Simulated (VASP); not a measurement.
Runs of VASP 6.6.1 on Si. The structure is that of space group P3_221 (No. 154), or close to it. The cells are those of the table. 

```csv
task,cell,k mesh,cutoff (eV),gap on the mesh (eV),pressure (GPa),relaxed volume (Å³/atom),largest force (eV/Å)
relaxation of cell and atoms,"relaxed from a = 7.202, b = 7.202, c = 4.012 Å, angles 90.0, 90.0, 120.0°, 9 atoms",3 × 3 × 4,600,-,0.0,15.61,0.04
single point,"a = 6.599, b = 6.599, c = 3.727 Å, angles 90.0, 90.0, 120.0°, 9 atoms",3 × 3 × 4,520,none,(a),-,0.01
relaxation of cell and atoms,"relaxed from a = 6.599, b = 6.599, c = 3.727 Å, angles 90.0, 90.0, 120.0°, 9 atoms",3 × 3 × 6,600,-,-0.2,(b),0.04
single point,"a = 6.798, b = 6.798, c = 3.479 Å, angles 90.0, 90.0, 120.0°, 9 atoms",6 × 6 × 12,520,none,0.0,-,-
single point,"a = 6.808, b = 6.808, c = 3.471 Å, angles 90.0, 90.0, 120.0°, 9 atoms",3 × 3 × 6,520,none,0.0,-,0.02
relaxation of cell and atoms,"relaxed from a = 6.808, b = 6.808, c = 3.471 Å, angles 90.0, 90.0, 120.0°, 9 atoms",6 × 6 × 12,600,-,0.0,15.48,-
single point,"a = 7.202, b = 7.202, c = 4.012 Å, angles 90.0, 90.0, 120.0°, 9 atoms",3 × 3 × 4,520,none,(c),-,11.34
```

Alike in all rows: level PBE; potentials or basis VASP PAW PBE potentials, release 64 (Si); no spin polarisation; smearing gaussian 0.1 eV.

**Question.** Estimate the missing entries.

**Answer.** (a) -0.1; (b) 15.64; (c) 41.0.

Caveats: some runs use coarse meshes; the bands computed are all filled at some k points, so no gap is given (some runs); the volume moved by over 15 % at a fixed basis, so the end points are rough (some runs); forces of over 1 eV/Å act on the atoms, so gaps and moduli don't describe the material at rest (some runs).

A gap of «none» marks levels without a gap at the run's occupations.

Wall times with 9 atoms in the input: PBE single point (4 runs), 37 s to 2.8 min each; PBE cell relaxation (3 runs), 1.9 to 17 min each. They ran on one MPI rank of Intel Xeon Platinum 8259CL (Skylake/Cascade Lake) or Intel Xeon Platinum 8559C (Emerald Rapids). Launch command: `mpirun -np 1 vasp_std > vasp.out`. The times give a sense of scale, and aren't a controlled comparison. The hosts were shared with other jobs.

Checking the settings:

The output of one of the VASP runs behind these results (Si, PBE, 3×3×6 mesh) holds a warning:

```
Your highest band is occupied at some k-points! Unless you are
performing a calculation for an insulator or semiconductor, without
unoccupied bands, you have included TOO FEW BANDS!! Please increase
the parameter NBANDS in file INCAR to ensure that the highest band
is unoccupied at all k-points. It is always recommended to include
a few unoccupied bands to accelerate the convergence of
molecular-dynamics runs (even for insulators or semiconductors),
since the presence of unoccupied bands improves wavefunction
prediction and helps to suppress 'band-crossings'.
```

With 23 bands the highest one wasn't always empty. A run without an empty band can't tell whether further states should be occupied, and if they should, its results are off.

The run was repeated with this line in the INCAR, all else as before:

```
NBANDS = 33
```

The warning no longer appears.

|  | first run | second run |
| --- | --- | --- |
| relaxed volume per atom (Å³) | 15.64 | 15.64 |

Here the values hardly move, which could only be known by checking.

Both runs used VASP 6.6.1, the later one in a build with local bug fixes. The second took 99 s on one core of an Intel Xeon 6975P-C, on a shared host.
